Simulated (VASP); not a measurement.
# La in VASP: single point with PBE

Aim: the single point of La with PBE.

All numbers are computed with VASP 6.6.1; they aren't measurements. Logs are shortened: lines on timing, memory, paths and dates and some standing lists are left out, and cuts for length are marked.

## (1) The cell of the first run

The cell holds a cluster in a box, 1 atom: a = 11.500 Å, b = 11.500 Å, c = 11.500 Å, α = 90.00°, β = 90.00°, γ = 90.00°.

## (2) Single point, PBE

File INCAR:

```
ALGO = Normal ; EDIFF = 1E-6
ENCUT = 400 ; GGA = PE
GGA_COMPAT = F ; ISIF = 2
ISMEAR = -1 ; LASPH = T
LCHARG = T ; LELF = T
LMAXMIX = 6 ; LREAL = F
LVHAR = T ; LWAVE = F
NBANDS = 12 ; NELM = 200
PREC = Accurate ; SIGMA = 0.1
```

File KPOINTS:

```
k-points
0
Gamma
  1 1 1
```

File POSCAR:

```
La
1.0
   11.5000000000      0.0000000000      0.0000000000
    0.0000000000     11.5000000000      0.0000000000
    0.0000000000      0.0000000000     11.5000000000
La
1
Direct
    0.5100000000      0.5200000000      0.4900000000
```

Potentials or basis: VASP PAW PBE potentials, release 64 (La).

On the command line:

```console
> cat potpaw_PBE.64/La/POTCAR > POTCAR
> mpirun -np 1 vasp_gam > vasp.out
```

OUTCAR:

```text
EDIFF = 1E-6
   ENCUT = 400
   GGA = PE
   ISIF = 2
   ISMEAR = -1
   LASPH = T
   LREAL = F
   NELM = 200
   PREC = Accurate

 ion  position               nearest neighbor table
   1  0.510  0.520  0.490-

  LATTYP: Found a simple cubic cell.
 ALAT       =    11.5000000000

  Lattice vectors:

 A1 = (  11.5000000000,   0.0000000000,   0.0000000000)
 A2 = (   0.0000000000,  11.5000000000,   0.0000000000)
 A3 = (   0.0000000000,   0.0000000000,  11.5000000000)

Analysis of symmetry for initial positions (statically):
=====================================================================
 Subroutine PRICEL returns:
 Original cell was already a primitive cell.

 Routine SETGRP: Setting up the symmetry group for a
 simple cubic supercell.

 Subroutine GETGRP returns: Found 48 space group operations
 (whereof  2 operations were pure point group operations)
 out of a pool of 48 trial point group operations.

The static configuration has the point symmetry C_1h.
 The point group associated with its full space group is O_h .

Analysis of symmetry for dynamics (positions and initial velocities):
=====================================================================
 Subroutine PRICEL returns:
 Original cell was already a primitive cell.

 Routine SETGRP: Setting up the symmetry group for a
 simple cubic supercell.

 Subroutine GETGRP returns: Found 48 space group operations
 (whereof  2 operations were pure point group operations)
 out of a pool of 48 trial point group operations.

The dynamic configuration has the point symmetry C_1h.
 The point group associated with its full space group is O_h .

 Subroutine INISYM returns: Found 48 space group operations
 (whereof  2 operations are pure point group operations),
 and found     1 'primitive' translations

----------------------------------------------------------------------------------------

                                     Primitive cell

  volume of cell :    1520.8750

  direct lattice vectors                    reciprocal lattice vectors
    11.500000000  0.000000000  0.000000000     0.086956522  0.000000000  0.000000000
     0.000000000 11.500000000  0.000000000     0.000000000  0.086956522  0.000000000
     0.000000000  0.000000000 11.500000000     0.000000000  0.000000000  0.086956522

  length of vectors
    11.500000000 11.500000000 11.500000000     0.086956522  0.086956522  0.086956522

  position of ions in fractional coordinates (direct lattice)
     0.510000000  0.520000000  0.490000000

  ion indices of the primitive-cell ions
   primitive index   ion index
                 1           1

----------------------------------------------------------------------------------------

 KPOINTS: k-points

Automatic generation of k-mesh.
 Grid dimensions read from file:
 generate k-points for:    1    1    1

 Generating k-lattice:

  Cartesian coordinates                     Fractional coordinates (reciprocal lattice)
     0.086956522  0.000000000  0.000000000     1.000000000  0.000000000  0.000000000
     0.000000000  0.086956522  0.000000000     0.000000000  1.000000000  0.000000000
     0.000000000  0.000000000  0.086956522     0.000000000  0.000000000  1.000000000

  Length of vectors
     0.086956522  0.086956522  0.086956522

  Shift w.r.t. Gamma in fractional coordinates (k-lattice)
     0.000000000  0.000000000  0.000000000

 Subroutine IBZKPT returns following result:
 ===========================================

 Found      1 irreducible k-points:

 Following reciprocal coordinates:
            Coordinates               Weight
  0.000000  0.000000  0.000000      1.000000
   k-points           NKPTS =      1   k-points in BZ     NKDIM =      1   number of bands    NBANDS=     12
   number of dos      NEDOS =    301   number of ions     NIONS =      1
   total plane-waves  NPLWV = 512000
   dimension x,y,z NGX =    80 NGY =   80 NGZ =   80
   dimension x,y,z NGXF=   160 NGYF=  160 NGZF=  160
   ions per type =               1
   NGX,Y,Z   is equivalent  to a cutoff of  11.56, 11.56, 11.56 a.u.
   NGXF,Y,Z  is equivalent  to a cutoff of  23.13, 23.13, 23.13 a.u.
 SYSTEM =  unknown system
   PREC   = accura    normal or accurate (medium, high low for compatibility)
   ISTART =      0    job   : 0-new  1-cont  2-samecut
   ICHARG =      2    charge: 1-file 2-atom 10-const
   ISPIN  =      1    spin polarized calculation?
   LNONCOLLINEAR =      F non collinear calculations
   LSORBIT =      F    spin-orbit coupling
   LASPH  =      T    aspherical Exc in radial PAW
   ENCUT  =  400.0 eV  29.40 Ry    5.42 a.u.  18.75 18.75 18.75*2*pi/ulx,y,z
   NELM   =    200;   NELMIN=  2; NELMDL= -5     # of ELM steps
   EDIFF  = 0.1E-05   stopping-criterion for ELM
   LREAL  =      F    real-space projection
   EDIFFG = 0.1E-04   stopping-criterion for IOM
   NSW    =      0    number of steps for IOM
   IBRION =     -1    ionic relax: 0-MD 1-quasi-New 2-CG
   NFREE  =      0    steps in history (QN), initial steepest desc. (CG)
   ISIF   =      2    stress and relaxation
   ISYM   =      2    0-nonsym 1-usesym 2-fastsym
   POTIM  = 0.5000    time-step for ionic-motion
   TEBEG  =    0.0;   TEEND  =   0.0 temperature during run
   PSTRESS=    0.0 pullay stress
   NELECT =      11.0000    total number of electrons
   NUPDOWN=      -1.0000    fix difference up-down
   EMIN   =  10.00;   EMAX   =-10.00  energy-range for DOS
   EFERMI =   0.00;   METHOD = LEGACY
   ISMEAR =    -1;   SIGMA  =   0.10  broadening in eV -4-tet -1-fermi 0-gaus
   EFERMI_NEDOS =   21; number of points for ismear=-14 and -15
   IALGO  =     38    algorithm
   IMIX   =      4    mixing-type and parameters
     AMIX     =   0.40;   BMIX     =  1.00
     AMIX_MAG =   1.60;   BMIX_MAG =  1.00
  volume/ion in A,a.u.               =    1520.88     10263.37
  Fermi-wavevector in a.u.,A,eV,Ry     =   0.316598  0.598283  1.363769  0.100234
  Thomas-Fermi vector in A             =   1.199797
   LORBIT       =      0    0 simple, 1 ext, 2 COOP (PROOUT), +10 PAW based schemes
   GGA     = PE    functional components
   LHFCALC =     F    Hartree Fock is set to
   AEXX    =    0.0000 exact exchange contribution
   IVDW    =     0    specifies the selected vdW correction
   LEPSILON=     F    determine dielectric tensor
   LRPA    =     F    only Hartree local field effects (RPA)
 non-spin polarized calculation
  energy-cutoff  :      400.00
  volume of cell :     1520.88
 maximum number of plane-waves:     13805
 NGX is ok and might be reduce to    80
   NGX = 37   NGY = 37   NGZ = 37

 number of electron      11.0000000 magnetization

 Free energy of the ion-electron system (eV)
  ---------------------------------------------------
  ext. energy  EPLUGINS =         0.00000000
  ---------------------------------------------------
  free energy    TOTEN  =        -0.56361535 eV

  energy without entropy =       -0.19436491  energy(sigma->0) =       -0.37899013

 E-fermi :  -2.7166     XC(G=0):  -1.2291

 val. band max:       -3.2418243873   @ k =   0.0000   0.0000   0.0000
 cond. band min:      -2.4693529141   @ k =   0.0000   0.0000   0.0000
 fundamental gap:      0.7724714732
 Fermi energy:        -2.7165767411

 k-point     1 :       0.0000    0.0000    0.0000
  band No.  band energies     occupation
      1     -37.6563      2.00000
      2     -21.3389      2.00000
      3     -21.3389      2.00000
      4     -21.3389      2.00000
      5      -3.2418      1.98959
      6      -2.4694      0.15565
      7      -2.4694      0.15565
      8      -2.4607      0.14370
      9      -2.4607      0.14370
     10      -2.4607      0.14370
     11      -2.4534      0.13423
     12      -2.4530      0.13377

------------------------ aborting loop because EDIFF is reached ----------------------------------------

  FORCE on cell =-STRESS in cart. coord.  units (eV):
  Direction    XX          YY          ZZ          XY          YZ          ZX
  --------------------------------------------------------------------------------------
  -------------------------------------------------------------------------------------
  Total       -0.0686402     -0.0686402     -0.0686402     -0.0000000     -0.0000000     -0.0000000
  in kB       -0.0723095     -0.0723095     -0.0723095     -0.0000000     -0.0000000     -0.0000000
  external PRESSURE =      -0.0723095 kB  Pullay stress =       0.0000000 kB

 VOLUME and BASIS-vectors are now :
 -----------------------------------------------------------------------------
  energy-cutoff  :      400.00
  volume of cell :     1520.88
      direct lattice vectors                 reciprocal lattice vectors
    11.500000000  0.000000000  0.000000000     0.086956522  0.000000000  0.000000000
     0.000000000 11.500000000  0.000000000     0.000000000  0.086956522  0.000000000
     0.000000000  0.000000000 11.500000000     0.000000000  0.000000000  0.086956522

 POSITION                                       TOTAL-FORCE (eV/Angst)
 -----------------------------------------------------------------------------------
      5.86500      5.98000      5.63500        -0.000000      0.000000      0.000000
 -----------------------------------------------------------------------------------
    total drift:                                0.000010     -0.000022     -0.000010

  FREE ENERGIE OF THE ION-ELECTRON SYSTEM (eV)
  ---------------------------------------------------
  free  energy   TOTEN  =        -0.5636153523 eV

  energy  without entropy=       -0.1943649123  energy(sigma->0) =       -0.37899013
```

Wall time 5.8 min (1 thread of Intel Xeon Platinum 8259CL at 2.50GHz (Skylake/Cascade Lake), shared host); peak memory 0.93 GiB.

Results:

| Property | Result |
| --- | --- |
| Free energy | -0.5636 eV |
| Gap between the frontier levels | zero (an odd number of electrons rules out a gap without spin polarisation) |

Caveat: spin-orbit coupling is left out, which moves the levels of the heavy elements.

Checking the settings:

There is a warning in the output of the VASP run above:

```
Your highest band is occupied at some k-points! Unless you are
performing a calculation for an insulator or semiconductor, without
unoccupied bands, you have included TOO FEW BANDS!! Please increase
the parameter NBANDS in file INCAR to ensure that the highest band
is unoccupied at all k-points. It is always recommended to include
a few unoccupied bands to accelerate the convergence of
molecular-dynamics runs (even for insulators or semiconductors),
since the presence of unoccupied bands improves wavefunction
prediction and helps to suppress 'band-crossings'.
```

With 12 bands the highest one wasn't always empty. A run without an empty band can't tell whether further states should be occupied, and if they should, its results are off.

So the calculation was run again with this line in the INCAR, and nothing else changed:

```
NBANDS = 18
```

The warning no longer appears.

|  | first run | second run |
| --- | --- | --- |
| energy per atom, σ → 0 (eV) | -0.3790 | -0.3950 |
| pressure (GPa) | -0.01 | 0.00 |

With the change the energy per atom falls by 0.0160 eV. As far as this setting goes, the second run's values are the better ones. The other settings and the input cell are as before, and weren't tested.

Both runs used VASP 6.6.1, the later one in a build with local bug fixes that don't change this comparison. The second took 232 s on one core of an Intel Xeon Platinum 8375C, on a shared host.
